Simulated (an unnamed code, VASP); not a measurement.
## NiS: VASP beside the unnamed code

Aim: how closely do two programs agree when they are given the same cell, functional and k mesh? Valence electrons are named where the data sets of a main pair hold unlike numbers.

Program: the unnamed code. Level of theory: plane waves, with VASP 6.6.1 beside it; PBEsol. Results are calculated unless marked as measured.

## Step 1: The starting structure

The structure is hexagonal, space group P6_3/mmc (No. 194). The conventional cell has a = 3.439 Å, b = 3.439 Å, c = 5.351 Å, α = 90.00°, β = 90.00°, γ = 120.00°. Nearest to Ni lie 6 S at 2.39 Å and 2 Ni at 2.68 Å. Nearest to S lie 6 Ni at 2.39 Å. Farther neighbours and most contacts between anions are not listed.

## Step 2: VASP: single point, PBEsol

With cell and atoms fixed, the geometry can't cause a difference; cores, projectors, grids and the points listed under the comparison can.

Lines of VASP's logs that name or quote its potential files are left out.

Contents of INCAR:

```
SYSTEM = NiS
PREC = Accurate
ENCUT = 400
EDIFF = 1E-05
NELM = 100
ISMEAR = 0
SIGMA = 0.05
LREAL = .FALSE.
ALGO = Normal
GGA = PS
NBANDS = 24
ISPIN = 2
MAGMOM = 1 -1 0 0
LMAXMIX = 4
LORBIT = 11
LWAVE = .FALSE.
LCHARG = .FALSE.
KPAR = 4
```

Contents of POSCAR:

```
NiS
1.0
    3.4395000000      0.0000000000      0.0000000000
   -1.7197500000      2.9786943763      0.0000000000
    0.0000000000      0.0000000000      5.3514000000
Ni S
2 2
Direct
    0.0000000000      0.0000000000      0.5000000000
    0.0000000000      0.0000000000      0.0000000000
    0.6666666667      0.3333333333      0.7500000000
    0.3333333333      0.6666666667      0.2500000000
```

Contents of KPOINTS:

```
Automatic mesh
0
Gamma
8 8 4
0 0 0
```

The projector-augmented-wave data sets are Ni and S (PBE family, release 64).

The run is started by

```sh
mpirun -np 4 vasp_std
```

Numbers of over 12 decimals in the logs are rounded to 6 here.

What it wrote:

```text
[banner, memory and clock lines left out]
running    4 mpi-ranks, on    1 nodes
 distrk:  each k-point on    1 cores,    4 groups
 distr:  one band on    1 cores,    1 groups

 POSCAR found type information on POSCAR NiS
 POSCAR found :  2 types and       4 ions
|                                                                             |
|               ----> ADVICE to this user running VASP <----                  |
|                                                                             |
|     You enforced a specific xc type in the INCAR file but a different       |
|     [... a line on the potential file left out ...]
|     I HOPE YOU KNOW WHAT YOU ARE DOING!                                     |
|                                                                             |

 LDA part: xc-table for (Slater+PW92), standard interpolation
 POSCAR, INCAR and KPOINTS ok, starting setup
 FFT: planning ... GRIDC
 FFT: planning ... GRID_SOFT
 FFT: planning ... GRID
 WAVECAR not read
 entering main loop
       N       E                     dE             d eps       ncg     rms          rms(c)
DAV:   1     0.185586997168E+03    0.18559E+03   -0.12003E+04  2904   0.125E+03
DAV:   2    -0.909250669977E+01   -0.19468E+03   -0.18091E+03  3048   0.283E+02
DAV:   3    -0.242300699914E+02   -0.15138E+02   -0.14513E+02  3648   0.892E+01
DAV:   4    -0.246791964825E+02   -0.44913E+00   -0.44811E+00  3352   0.159E+01
DAV:   5    -0.246961800140E+02   -0.16984E-01   -0.16979E-01  3904   0.309E+00    0.203E+01
DAV:   6    -0.267285447789E+02   -0.20324E+01   -0.29382E+01  3424   0.101E+02    0.244E+01
DAV:   7    -0.222982279548E+02    0.44303E+01   -0.10620E+01  3336   0.787E+01    0.709E+00
DAV:   8    -0.224178978953E+02   -0.11967E+00   -0.14233E+00  3824   0.885E+00    0.241E+00
DAV:   9    -0.223996557282E+02    0.18242E-01   -0.56320E-02  4152   0.387E+00    0.837E-01
DAV:  10    -0.224009772523E+02   -0.13215E-02   -0.92554E-03  4480   0.112E+00    0.494E-01
DAV:  11    -0.224030908352E+02   -0.21136E-02   -0.44331E-03  4496   0.183E+00    0.159E-01
DAV:  12    -0.224038030369E+02   -0.71220E-03   -0.14949E-03  4592   0.817E-01    0.122E-01
DAV:  13    -0.224039947920E+02   -0.19176E-03   -0.25268E-04  4488   0.268E-01    0.747E-02
DAV:  14    -0.224040550615E+02   -0.60270E-04   -0.20242E-04  4448   0.370E-01    0.422E-02
DAV:  15    -0.224040825417E+02   -0.27480E-04   -0.80611E-05  4040   0.196E-01    0.231E-02
DAV:  16    -0.224040897532E+02   -0.72115E-05   -0.12455E-05  1960   0.442E-02
   1 F= -.22404090E+02 E0= -.22402404E+02  d E =-.337187E-02  mag=    -0.0000
```

OUTCAR, selected parts (step 2):

```text
ion  position               nearest neighbor table
   1  0.000  0.000  0.500-   3 2.39   4 2.39   4 2.39   3 2.39   3 2.39   4 2.39   2 2.68   2 2.68

  LATTYP: Found a hexagonal cell.
 ALAT       =     3.4395000000
 C/A-ratio  =     1.5558656782

 Subroutine GETGRP returns: Found 24 space group operations
 (whereof 12 operations were pure point group operations)

The static configuration has the point symmetry D_3d.
 The point group associated with its full space group is D_6h.

 Found     30 irreducible k-points:

   k-points           NKPTS =     30   k-points in BZ     NKDIM =     30   number of bands    NBANDS=     24

   dimension x,y,z NGX =    24 NGY =   24 NGZ =   36
   dimension x,y,z NGXF=    48 NGYF=   48 NGZF=   72

   ENCUT  =  400.0 eV  29.40 Ry    5.42 a.u.   5.61  5.61  8.73*2*pi/ulx,y,z

   NELECT =      32.0000    total number of electrons

 k-points in reciprocal lattice and weights: Automatic mesh
   0.00000000  0.00000000  0.00000000       0.004
   0.12500000  0.00000000  0.00000000       0.023
   0.25000000  0.00000000  0.00000000       0.023
   0.37500000  0.00000000  0.00000000       0.023
   0.50000000  0.00000000  0.00000000       0.012
   0.12500000  0.12500000  0.00000000       0.023
   0.25000000  0.12500000  0.00000000       0.047
   0.37500000  0.12500000  0.00000000       0.047
   0.25000000  0.25000000  0.00000000       0.023
[...]
0.25000000  0.25000000  0.50000000       0.023
   0.37500000  0.25000000  0.50000000       0.023

 average (electrostatic) potential at core
       1 -82.9746       2 -82.9746       3 -84.3000       4 -84.3000

 E-fermi :   8.3038

 spin component 1
 k-point     1 :       0.0000    0.0000    0.0000
  band No.  band energies     occupation
    ...
     12       6.7753      1.00000
     13       6.8694      1.00000
     14       6.8694      1.00000
     15       7.3901      1.00000
     16       7.8944      1.00000
     17       9.7921      0.00000
     18       9.7921      0.00000
     19      11.9139      0.00000
     20      12.4577      0.00000
     21      15.0755      0.00000
    ...

 k-point     2 :       0.1250    0.0000    0.0000
  band No.  band energies     occupation
    ...
     12       6.7990      1.00000
     13       6.8653      1.00000
     14       6.9960      1.00000
     15       7.8557      1.00000
     16       7.9971      1.00000
     17       9.0789      0.00000
     18       9.6615      0.00000
     19      12.8633      0.00000
     20      13.3632      0.00000
     21      14.8921      0.00000
    ...

 k-point     3 :       0.2500    0.0000    0.0000
  band No.  band energies     occupation
    ...
     12       6.7176      1.00000
     13       6.8659      1.00000
     14       7.0050      1.00000
     15       7.7093      1.00000
     16       8.1373      1.00000
     17       8.7406      0.00000
     18       9.6246      0.00000
     19      13.1531      0.00000
     20      14.2254      0.00000
     21      14.2437      0.00000
    ...

 k-point     4 :       0.3750    0.0000    0.0000
  band No.  band energies     occupation
    ...
     12       6.7059      1.00000
     13       6.7618      1.00000
     14       6.8976      1.00000
     15       7.3613      1.00000
     16       7.6245      1.00000
     17       8.9479      0.00000
     18       9.7743      0.00000
     19      12.8692      0.00000
     20      13.2393      0.00000
     21      13.5283      0.00000
    ...

 k-point     5 :       0.5000    0.0000    0.0000
  band No.  band energies     occupation
    ...
     12       6.6332      1.00000
     13       6.6707      1.00000
     14       6.9300      1.00000
     15       7.1047      1.00000
     16       7.5442      1.00000
     17       8.8954      0.00000
     18       9.8552      0.00000
     19      12.8096      0.00000
     20      13.0871      0.00000
     21      13.1490      0.00000
    ...

 k-point     6 :       0.1250    0.1250    0.0000
  band No.  band energies     occupation
    ...
     11       6.6880      1.00000
     12       6.7472      1.00000
     13       6.8560      1.00000
     14       7.0846      1.00000
     15       7.7828      1.00000
     16       8.5622      0.00000
     17       8.7536      0.00000
     18       9.0781      0.00000
     19      14.0331      0.00000
     20      14.3003      0.00000
    ...

  Total       -2.8825044     -2.8825044     -4.3751953      0.0000000     -0.0000000      0.0000000
  in kB      -84.2348670    -84.2348670   -127.8554827      0.0000000     -0.0000000      0.0000000
  external PRESSURE =     -98.7750722 kB  Pullay stress =       0.0000000 kB

  energy-cutoff  :      400.00
  volume of cell :       54.83
      direct lattice vectors                 reciprocal lattice vectors
     3.439500000  0.000000000  0.000000000     0.290739933  0.167858779  0.000000000
    -1.719750000  2.978694376  0.000000000     0.000000000  0.335717557  0.000000000
     0.000000000  0.000000000  5.351400000     0.000000000  0.000000000  0.186866988

 POSITION                                       TOTAL-FORCE (eV/Angst)
 -----------------------------------------------------------------------------------
      0.00000      0.00000      2.67570        -0.000000      0.000000      0.000000
      0.00000      0.00000      0.00000        -0.000000      0.000000      0.000000
      1.71975      0.99290      4.01355         0.000000      0.000000     -0.000000
     -0.00000      1.98580      1.33785        -0.000000     -0.000000     -0.000000
 -----------------------------------------------------------------------------------
    total drift:                               -0.000000      0.000000      0.000000

  FREE ENERGIE OF THE ION-ELECTRON SYSTEM (eV)
  ---------------------------------------------------
  free  energy   TOTEN  =       -22.4040897532 eV

  energy  without entropy=      -22.4007178785  energy(sigma->0) =      -22.40240382

 total charge
# of ion       s       p       d       tot
------------------------------------------
    1        0.381   0.442   8.405   9.228
    2        0.381   0.442   8.405   9.228
    3        1.350   2.252   0.000   3.601
    4        1.350   2.252   0.000   3.601
--------------------------------------------------
tot          3.462   5.387  16.810  25.658

 magnetization (x)
# of ion       s       p       d       tot
------------------------------------------
    1       -0.000  -0.000   0.004   0.004
    2        0.000   0.000  -0.004  -0.004
    3        0.000   0.000   0.000   0.000
    4        0.000   0.000   0.000   0.000
--------------------------------------------------
tot          0.000   0.000   0.000   0.000

[... 1 further part left out ...]
```

The moments of VASP's start collapse, so its state is non-magnetic. The k-mesh is coarse for a metal. LASPH is off, so gradient terms of the non-spherical density inside the spheres are left out; for open d or f shells this can shift gaps and moments. The PAW data sets were made with PBE, which is usual practice but a small mismatch for other functionals.

[end of part 1 of 2]

[Lines on the potential files, build, host, timing and source positions are cut from VASP's logs without a mark.]

[Logs are printed without paths, hosts, clocks, repeated set-up lines and the standing remarks that a program may print on its own settings, such as how far it seeks lower states.]

[Hosts, paths, dates, database ids (printed as entryN), source tags and the programs' standing remarks are cut or masked in the printed files.]

[VASP runs that did not converge can be left out without a line of their own.]
